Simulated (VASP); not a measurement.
# Converging a slab model of Os(0001), part 2 of 5

Wanted: the error that each setting leaves in the work function or ionisation potential of Os(0001).

VASP 6.6.1, plane waves and PAW; the level of theory is named at each step.

So far, highest filled level below the vacuum (eV): step 2 (the base run) 5.51.

## (3) Another mesh, mesh points along a 3, k-mesh 3×3×1

Level of this step: PBEsol; plane waves and PAW (Os) (VASP).

The mesh decides how well the Fermi level or the band edge is found.

Input file INCAR:

```
SYSTEM = Os
PREC = Normal
ENCUT = 350
EDIFF = 1E-06
NELM = 120
ISMEAR = 1
SIGMA = 0.1
LREAL = .FALSE.
ALGO = Normal
GGA = PS
NBANDS = 35
LORBIT = 11
LWAVE = .FALSE.
LCHARG = .FALSE.
NCORE = 4
IDIPOL = 3
LDIPOL = .TRUE.
DIPOL = 0.5 0.5 0.5
LVHAR = .TRUE.
LVACPOTAV = .TRUE.
```

Input file POSCAR:

```
Os
1.0
    2.7400000000      0.0000000000      0.0000000000
    1.3700000000      2.3729096064      0.0000000000
    0.0000000000      0.0000000000     30.9793800000
Os
7
Direct
    0.0000000000      0.0000000000      0.2905158205
    0.6666666667      0.6666666667      0.3603438803
    0.0000000000      0.0000000000      0.4301719402
    0.6666666667      0.6666666667      0.5000000000
    0.0000000000      0.0000000000      0.5698280598
    0.6666666667      0.6666666667      0.6396561197
    0.0000000000      0.0000000000      0.7094841795
```

Input file KPOINTS:

```
Automatic mesh
0
Gamma
3 3 1
0 0 0
```

PAW data sets: Os (PBE family, release 64).

On the command line:

```console
$ mpirun -np 4 vasp_std
```

The program printed:

```text
[banner, memory and clock lines left out]
running    4 mpi-ranks, on    1 nodes
 distrk:  each k-point on    4 cores,    1 groups
 distr:  one band on    4 cores,    1 groups

 POSCAR found type information on POSCAR Os
 POSCAR found :  1 types and       7 ions
 [... a notice as in an earlier step ...]

 LDA part: xc-table for (Slater+PW92), standard interpolation
 POSCAR, INCAR and KPOINTS ok, starting setup
 FFT: planning ... GRIDC
 FFT: planning ... GRID_SOFT
 FFT: planning ... GRID
 WAVECAR not read
 entering main loop
       N       E                     dE             d eps       ncg     rms          rms(c)
DAV:   1     0.325023026520E+03    0.32502E+03   -0.20124E+04   210   0.103E+03
DAV:   2    -0.482810649934E+02   -0.37330E+03   -0.35554E+03   243   0.389E+02
DAV:   3    -0.815767062790E+02   -0.33296E+02   -0.31494E+02   281   0.940E+01
[... 3 lines left out ...]
DAV:   7    -0.211162533214E+03   -0.12988E+03   -0.95097E+02   382   0.152E+02    0.795E+01
DAV:   8    -0.109260881435E+03    0.10190E+03   -0.14243E+02   313   0.621E+01    0.380E+01
DAV:   9    -0.785892801574E+02    0.30672E+02   -0.19780E+02   366   0.507E+01    0.111E+01
DAV:  10    -0.790322701574E+02   -0.44299E+00   -0.37954E+01   324   0.306E+01    0.678E+00
DAV:  11    -0.787873339843E+02    0.24494E+00   -0.49772E+00   326   0.908E+00    0.507E+00
DAV:  12    -0.785202250064E+02    0.26711E+00   -0.15697E+00   345   0.554E+00    0.335E+00
DAV:  13    -0.784919320751E+02    0.28293E-01   -0.47618E-01   340   0.271E+00    0.277E+00
DAV:  14    -0.784811711105E+02    0.10761E-01   -0.51474E-02   294   0.102E+00    0.252E+00
DAV:  15    -0.784809511358E+02    0.21997E-03   -0.22485E-03   313   0.217E-01    0.250E+00
DAV:  16    -0.784780888262E+02    0.28623E-02   -0.26280E-03   380   0.168E-01    0.243E+00
DAV:  17    -0.784800732319E+02   -0.19844E-02   -0.47436E-03   396   0.267E-01    0.247E+00
DAV:  18    -0.784786835687E+02    0.13897E-02   -0.41336E-01   267   0.193E+00    0.243E+00
DAV:  19    -0.784881943828E+02   -0.95108E-02   -0.49788E-01   353   0.167E+00    0.238E+00
DAV:  20    -0.784795245862E+02    0.86698E-02   -0.14083E-02   268   0.706E-01    0.198E+00
DAV:  21    -0.784688236391E+02    0.10701E-01   -0.17581E-02   324   0.412E-01    0.157E+00
DAV:  22    -0.784651722003E+02    0.36514E-02   -0.42844E-02   324   0.566E-01    0.125E+00
DAV:  23    -0.784537081464E+02    0.11464E-01   -0.12095E-02   321   0.438E-01    0.756E-01
DAV:  24    -0.784496095057E+02    0.40986E-02   -0.66348E-03   356   0.261E-01    0.488E-01
DAV:  25    -0.784496925796E+02   -0.83074E-04   -0.84748E-04   270   0.147E-01    0.467E-01
DAV:  26    -0.784483278300E+02    0.13647E-02   -0.10313E-03   377   0.131E-01    0.319E-01
DAV:  27    -0.784479479637E+02    0.37987E-03   -0.54681E-04   278   0.102E-01    0.268E-01
DAV:  28    -0.784477283329E+02    0.21963E-03   -0.10702E-04   297   0.506E-02    0.236E-01
DAV:  29    -0.784474406066E+02    0.28773E-03   -0.12754E-04   353   0.432E-02    0.180E-01
DAV:  30    -0.784470256073E+02    0.41500E-03   -0.12994E-03   361   0.139E-01    0.101E-01
DAV:  31    -0.784470199611E+02    0.56462E-05   -0.67397E-05   227   0.522E-02    0.870E-02
DAV:  32    -0.784470143730E+02    0.55881E-05   -0.58215E-06   219   0.937E-03    0.780E-02
DAV:  33    -0.784470054313E+02    0.89417E-05   -0.33755E-05   316   0.173E-02    0.678E-02
DAV:  34    -0.784469930164E+02    0.12415E-04   -0.23610E-05   289   0.213E-02    0.446E-02
DAV:  35    -0.784469883581E+02    0.46583E-05   -0.42477E-06   179   0.961E-03    0.395E-02
DAV:  36    -0.784469867235E+02    0.16346E-05   -0.12080E-06   105   0.708E-03    0.359E-02
DAV:  37    -0.784469785605E+02    0.81630E-05   -0.20116E-05   305   0.210E-02    0.228E-02
DAV:  38    -0.784469770433E+02    0.15172E-05   -0.10941E-05   281   0.159E-02    0.150E-02
DAV:  39    -0.784469772052E+02   -0.16189E-06   -0.25058E-06   125   0.859E-03
 [... a notice as in an earlier step ...]

|                                                                             |
|           W    W    AA    RRRRR   N    N  II  N    N   GGGG   !!!           |
|           W    W   A  A   R    R  NN   N  II  NN   N  G    G  !!!           |
|           W    W  A    A  R    R  N N  N  II  N N  N  G       !!!           |
|           W WW W  AAAAAA  RRRRR   N  N N  II  N  N N  G  GGG   !            |
|           WW  WW  A    A  R   R   N   NN  II  N   NN  G    G                |
|           W    W  A    A  R    R  N    N  II  N    N   GGGG   !!!           |
|                                                                             |
|     Your highest band is occupied at some k-points! Unless you are          |
|     performing a calculation for an insulator or semiconductor, without     |
|     unoccupied bands, you have included TOO FEW BANDS!! Please increase     |
|     the parameter NBANDS in file INCAR to ensure that the highest band      |
|     is unoccupied at all k-points. It is always recommended to include      |
|     a few unoccupied bands to accelerate the convergence of                 |
|     molecular-dynamics runs (even for insulators or semiconductors),        |
|     since the presence of unoccupied bands improves wavefunction            |
|     prediction and helps to suppress 'band-crossings'.                      |
|                                                                             |

   1 F= -.78446977E+02 E0= -.78433479E+02  d E =-.404937E-01
```

Elapsed: 11 s, on 4 MPI ranks of Intel Xeon Platinum 8488C (Sapphire Rapids), shared host; peak memory 0.46 GiB; 38 s of CPU time.

From OUTCAR (step 3):

```text
The static configuration has the point symmetry D_3h.

 Found      3 irreducible k-points:

   k-points           NKPTS =      3   k-points in BZ     NKDIM =      3   number of bands    NBANDS=     35

   NELECT =      56.0000    total number of electrons

 E-fermi :   1.9342

 k-point     1 :       0.0000    0.0000    0.0000
  band No.  band energies     occupation
    ...
     31       1.0028      2.00000
     32       1.5843      2.00001
     33       1.7972      2.06561
     34       1.7972      2.06561
     35       1.9313      1.04787

 k-point     2 :       0.3333   -0.0000    0.0000
  band No.  band energies     occupation
    ...
     25       0.5014      2.00000
     26       1.3249      2.00000
     27       1.9092      1.40802
     28       1.9258      1.14108
     29       1.9538      0.67523
     30       2.0666     -0.06826
     31       2.2308     -0.00023
     32       2.3103     -0.00000
     33       2.5615     -0.00000
     34       2.6452     -0.00000
    ...

  Total        5.1007001      5.1007001    -13.5038020      0.0000000      0.0000000      0.0000000
  in kB       40.5728850     40.5728850   -107.4143155      0.0000000      0.0000000      0.0000000
  external PRESSURE =      -8.7561818 kB  Pullay stress =       0.0000000 kB

 POSITION                                       TOTAL-FORCE (eV/Angst)
 -----------------------------------------------------------------------------------
      0.00000      0.00000      9.00000         0.000000      0.000000      1.612541
      2.74000      1.58194     11.16323        -0.000000     -0.000000     -0.980088
      0.00000      0.00000     13.32646        -0.000000     -0.000000      0.125716
      2.74000      1.58194     15.48969         0.000000     -0.000000      0.000000
      0.00000      0.00000     17.65292        -0.000000     -0.000000     -0.125716
      2.74000      1.58194     19.81615        -0.000000      0.000000      0.980088
      0.00000      0.00000     21.97938         0.000000      0.000000     -1.612541
 -----------------------------------------------------------------------------------
    total drift:                                0.000000      0.000000     -0.000000

  FREE ENERGIE OF THE ION-ELECTRON SYSTEM (eV)
  ---------------------------------------------------
  free  energy   TOTEN  =       -78.4469772052 eV

  energy  without entropy=      -78.4064834974  energy(sigma->0) =      -78.43347930

 vacuum level on the upper side and lower side of the slab         7.377         7.377

 total charge
# of ion       s       p       d       tot
------------------------------------------
    1        0.653   0.679   5.809   7.142
    2        0.655   0.829   5.964   7.449
    3        0.660   0.841   5.977   7.477
    4        0.659   0.837   5.991   7.488
    5        0.660   0.841   5.977   7.477
    6        0.655   0.829   5.964   7.449
    7        0.653   0.679   5.809   7.142
--------------------------------------------------
tot          4.596   5.535  41.492  51.624

[... 7 parts as in an earlier step ...]

[... 3 further parts left out ...]
```

Numbers from this step:

| Property | Result |
| --- | --- |
| electronic cycles | 39 |
| free energy (TOTEN) | -78.4470 eV |
| energy at zero smearing | -78.4335 eV |
| Fermi energy | 1.934 eV |
| vacuum levels | 7.377, 7.377 eV |
| work functions of the upper and lower face | 5.443, 5.443 eV |
| highest filled level below the vacuum | 5.443 eV |

Force by atom:

| atom | x (eV/Å) | y (eV/Å) | z (eV/Å) | size |
| --- | --- | --- | --- | --- |
| Os1 | 0.00 | 0.00 | 1.61 | 1.61 |
| Os2 | 0.00 | 0.00 | -0.98 | 0.98 |
| Os3 | 0.00 | 0.00 | 0.13 | 0.13 |
| Os4 | 0.00 | 0.00 | 0.00 | 0.00 |
| Os5 | 0.00 | 0.00 | -0.13 | 0.13 |
| Os6 | 0.00 | 0.00 | 0.98 | 0.98 |
| Os7 | 0.00 | 0.00 | -1.61 | 1.61 |

Against the base run its depth below the vacuum changes by -0.07 eV and the energy by +626.1 meV an atom.

The program warns that the highest band is occupied in this run, so too few bands may distort its numbers.

## (4) Another mesh, mesh points along a 6, k-mesh 6×6×1

INCAR: that of step 3 with these lines changed.

```diff
@@ -14,3 +14,3 @@
 LCHARG = .FALSE.
-NCORE = 4
+KPAR = 4
 IDIPOL = 3
```

POSCAR is that of step 3.

Input file KPOINTS:

```
Automatic mesh
0
Gamma
6 6 1
0 0 0
```

On the command line:

```console
$ mpirun -np 4 vasp_std
```

The program printed:

```text
[banner, memory and clock lines left out]
running    4 mpi-ranks, on    1 nodes
[...]
[... a notice as in an earlier step ...]

 LDA part: xc-table for (Slater+PW92), standard interpolation
 POSCAR, INCAR and KPOINTS ok, starting setup
[...]
entering main loop
       N       E                     dE             d eps       ncg     rms          rms(c)
DAV:   1     0.322157075017E+03    0.32216E+03   -0.19805E+04   490   0.102E+03
DAV:   2    -0.501858724864E+02   -0.37234E+03   -0.35406E+03   581   0.392E+02
DAV:   3    -0.855734252892E+02   -0.35388E+02   -0.32751E+02   633   0.957E+01
DAV:   4    -0.881875193833E+02   -0.26141E+01   -0.25843E+01   710   0.238E+01
[...]
DAV:  26    -0.828361881576E+02   -0.25866E-05   -0.61589E-07   316   0.598E-03    0.545E-03
DAV:  27    -0.828361897574E+02   -0.15997E-05   -0.24384E-07   292   0.307E-03    0.549E-03
DAV:  28    -0.828361906979E+02   -0.94059E-06   -0.14263E-07   272   0.245E-03
 [... a notice as in an earlier step ...]

 [... a notice as in an earlier step ...]

   1 F= -.82836191E+02 E0= -.82836336E+02  d E =0.436458E-03
```

Elapsed: 16 s, on 4 MPI ranks; peak memory 0.69 GiB; 60 s of CPU time.

OUTCAR, selected parts (step 4):

```text
  Total       -8.3580366     -8.3580366     -9.4551945     -0.0000000      0.0000000      0.0000000
  in kB      -66.4829639    -66.4829639    -75.2101697     -0.0000000      0.0000000      0.0000000
  external PRESSURE =     -69.3920325 kB  Pullay stress =       0.0000000 kB

 POSITION                                       TOTAL-FORCE (eV/Angst)
 -----------------------------------------------------------------------------------
      0.00000      0.00000      9.00000         0.000000     -0.000000      1.391716
      2.74000      1.58194     11.16323        -0.000000     -0.000000     -0.873507
      0.00000      0.00000     13.32646         0.000000      0.000000     -0.360047
      2.74000      1.58194     15.48969        -0.000000     -0.000000      0.000000
      0.00000      0.00000     17.65292         0.000000      0.000000      0.360047
      2.74000      1.58194     19.81615        -0.000000     -0.000000      0.873507
      0.00000      0.00000     21.97938         0.000000      0.000000     -1.391716
 -----------------------------------------------------------------------------------
    total drift:                               -0.000000     -0.000000     -0.000000

  FREE ENERGIE OF THE ION-ELECTRON SYSTEM (eV)
  ---------------------------------------------------
  free  energy   TOTEN  =       -82.8361906979 eV

  energy  without entropy=      -82.8366271556  energy(sigma->0) =      -82.83633618

[... 1 part as in an earlier step ...]

[... 2 further parts left out ...]
[key lines of the parts left out:]
E-fermi :   1.9886
```

Against the base run its depth below the vacuum changes by -0.27 eV and the energy by -2.8 meV an atom.

The program warns that the highest band is occupied in this run, so too few bands may distort its numbers.

## (5) Another mesh, mesh points along a 18, k-mesh 18×18×1

INCAR is that of step 4.

POSCAR is that of step 4.

Input file KPOINTS:

```
Automatic mesh
0
Gamma
18 18 1
0 0 0
```

On the command line:

```console
$ mpirun -np 4 vasp_std
```

The program printed:

```text
[... set-up lines as in an earlier step ...]
 entering main loop
       N       E                     dE             d eps       ncg     rms          rms(c)
DAV:   1     0.329552883033E+03    0.32955E+03   -0.20086E+04  2598   0.103E+03
DAV:   2    -0.467737105903E+02   -0.37633E+03   -0.35815E+03  3005   0.393E+02
DAV:   3    -0.848446428664E+02   -0.38071E+02   -0.35360E+02  3437   0.970E+01
DAV:   4    -0.881608579956E+02   -0.33162E+01   -0.30763E+01  3723   0.246E+01
[...]
DAV:  22    -0.828179812597E+02   -0.14332E-04   -0.86233E-06  3194   0.149E-02    0.170E-02
DAV:  23    -0.828179861158E+02   -0.48561E-05   -0.11634E-06  1736   0.689E-03    0.661E-03
DAV:  24    -0.828179867964E+02   -0.68063E-06   -0.21321E-07  1484   0.256E-03
 [... a notice as in an earlier step ...]

   1 F= -.82817987E+02 E0= -.82818109E+02  d E =0.366833E-03
```

It took 53 s on 4 MPI ranks; peak memory 0.95 GiB; 3.4 min of CPU time.

OUTCAR, selected parts (step 5):

```text
  Total       -9.6116057     -9.6116057     -7.2041191      0.0000000      0.0000000     -0.0000000
  in kB      -76.4543232    -76.4543232    -57.3042705      0.0000000      0.0000000     -0.0000000
  external PRESSURE =     -70.0709723 kB  Pullay stress =       0.0000000 kB

 POSITION                                       TOTAL-FORCE (eV/Angst)
 -----------------------------------------------------------------------------------
      0.00000      0.00000      9.00000        -0.000000     -0.000000      1.159618
      2.74000      1.58194     11.16323        -0.000000     -0.000000     -0.797092
      0.00000      0.00000     13.32646         0.000000      0.000000     -0.339255
      2.74000      1.58194     15.48969         0.000000     -0.000000      0.000000
      0.00000      0.00000     17.65292         0.000000      0.000000      0.339255
      2.74000      1.58194     19.81615        -0.000000     -0.000000      0.797092
      0.00000      0.00000     21.97938         0.000000      0.000000     -1.159618
 -----------------------------------------------------------------------------------
    total drift:                               -0.000000     -0.000000      0.000000

  FREE ENERGIE OF THE ION-ELECTRON SYSTEM (eV)
  ---------------------------------------------------
  free  energy   TOTEN  =       -82.8179867964 eV

  energy  without entropy=      -82.8183536299  energy(sigma->0) =      -82.81810907

[... 1 part as in an earlier step ...]

[... 2 further parts left out ...]
[key lines of the parts left out:]
E-fermi :   1.7143
```

Against the base run its depth below the vacuum changes by +0.02 eV and the energy by -0.2 meV an atom.

## (6) Side by side

Times are for 4 MPI ranks of Intel Xeon Platinum 8488C (Sapphire Rapids), shared host. The series side by side:

| no. | mesh points along a | highest filled level below the vacuum (eV) | energy at zero smearing less the lowest (eV) | time | memory (GiB) |
| --- | --- | --- | --- | --- | --- |
| 1 | 3 | 5.443 | 4.403 | 11 s | 0.46 |
| 2 | 6 | 5.243 | 0 | 16 s | 0.69 |
| 3 | 18 | 5.535 | 0.01823 | 53 s | 0.95 |

## Rerun: too few bands and LASPH was left off

The log of the single point in step 3 has this warning:

```text
 -----------------------------------------------------------------------------
|                                                                             |
|           W    W    AA    RRRRR   N    N  II  N    N   GGGG   !!!           |
|           W    W   A  A   R    R  NN   N  II  NN   N  G    G  !!!           |
|           W    W  A    A  R    R  N N  N  II  N N  N  G       !!!           |
|           W WW W  AAAAAA  RRRRR   N  N N  II  N  N N  G  GGG   !            |
|           WW  WW  A    A  R   R   N   NN  II  N   NN  G    G                |
|           W    W  A    A  R    R  N    N  II  N    N   GGGG   !!!           |
|                                                                             |
|     Your highest band is occupied at some k-points! Unless you are          |
|     performing a calculation for an insulator or semiconductor, without     |
|     unoccupied bands, you have included TOO FEW BANDS!! Please increase     |
|     the parameter NBANDS in file INCAR to ensure that the highest band      |
|     is unoccupied at all k-points. It is always recommended to include      |
|     a few unoccupied bands to accelerate the convergence of                 |
|     molecular-dynamics runs (even for insulators or semiconductors),        |
|     since the presence of unoccupied bands improves wavefunction            |
|     prediction and helps to suppress 'band-crossings'.                      |
|                                                                             |
 -----------------------------------------------------------------------------
```

With 35 bands, the top one holds electrons at some k points. With no empty band above it, the run can't tell whether further states should hold some too. If they should, the Fermi level and all that follows from it are off.

The input of the same run doesn't set LASPH, which is off by default. Inside the PAW spheres, exchange and correlation then miss part of what the density's non-spherical shape contributes. That usually matters most for d and f shells, such as those of Os, and VASP doesn't warn of it.

The log of the same run has this warning:

```text
 -----------------------------------------------------------------------------
|                                                                             |
|           W    W    AA    RRRRR   N    N  II  N    N   GGGG   !!!           |
|           W    W   A  A   R    R  NN   N  II  NN   N  G    G  !!!           |
|           W    W  A    A  R    R  N N  N  II  N N  N  G       !!!           |
|           W WW W  AAAAAA  RRRRR   N  N N  II  N  N N  G  GGG   !            |
|           WW  WW  A    A  R   R   N   NN  II  N   NN  G    G                |
|           W    W  A    A  R    R  N    N  II  N    N   GGGG   !!!           |
|                                                                             |
|     Did not find any points to average over, which means that no vacuum     |
|     field-free region was found. Please increase the size of  your cell     |
|     in the dimension of the dipole correction to obtain accurate            |
|     workfunction values.                                                    |
|                                                                             |
 -----------------------------------------------------------------------------
```

Levels are measured from the potential in the vacuum, so it has to be flat there. Widening the vacuum shows whether it was wide enough.

The rerun has more bands, turns LASPH on and has 16 Å more vacuum, with the slab unchanged. Changes to INCAR:

```diff
-NBANDS = 35
+NBANDS = 56
+LASPH = .TRUE.
```

Started by `mpirun -np 4 vasp_std`, it ends with:

```text
DAV:  32    -0.784509485971E+02   -0.11630E-05   -0.26884E-07   232   0.227E-03    0.344E-03
DAV:  33    -0.784509496543E+02   -0.10571E-05   -0.55979E-07   240   0.154E-03    0.262E-03
DAV:  34    -0.784509505232E+02   -0.86896E-06   -0.80802E-08   232   0.160E-03
```

Before and after:

| run | bands | LASPH | cell height (Å) | work function, upper face (eV) | wall time |
| --- | --- | --- | --- | --- | --- |
| first run | 35 | off | 31.0 | 5.443 | 11 s |
| the same again | 35 | off | 31.0 | 5.443 | 16 s |
| test | 48 | on | 39.0 | 5.445 | 16 s |
| rerun | 56 | on | 47.0 | 5.446 | 27 s |

The last two rows agree within 0.002 eV, so these results are converged in these settings to about that. The warning on the bands is gone from the rerun's log. The rerun's log still has the warning on the vacuum. The first run was on 4 MPI ranks of Intel Xeon Platinum 8488C (Sapphire Rapids), shared host. The new runs used another build of VASP 6.6.1, on 4 MPI ranks of AMD EPYC (Zen 3) in a virtual machine, shared host.

Other runs of this study shared this setting, and were rerun too:

| run | quantity | first | rerun | wall time, on various hosts |
| --- | --- | --- | --- | --- |
| PBEsol single point, 6×6×1 mesh (step 4) | work function, upper face (eV) | 5.243 | 5.244 | 16 s (4 ranks) → 28 s (4 ranks) |

The work function at the upper face goes from 5.443 to 5.446 eV (+0.1 %). The other numbers above are still those of the first settings.

(Part 2 of 5 ends here.)

[Lines on the potential files, build, host, timing and source positions are cut from VASP's logs without a mark.]

[Logs are printed without paths, hosts, clocks, repeated set-up lines and the standing remarks that a program may print on its own settings, such as how far it seeks lower states.]

[Hosts, paths, dates, database ids (printed as entryN), source tags and the programs' standing remarks are cut or masked in the printed files.]

[Runs that stopped without an error message from VASP are left out.]

[In band tables of VASP the shares of atoms and orbitals are scaled to a sum of 1 inside the atoms' spheres.]
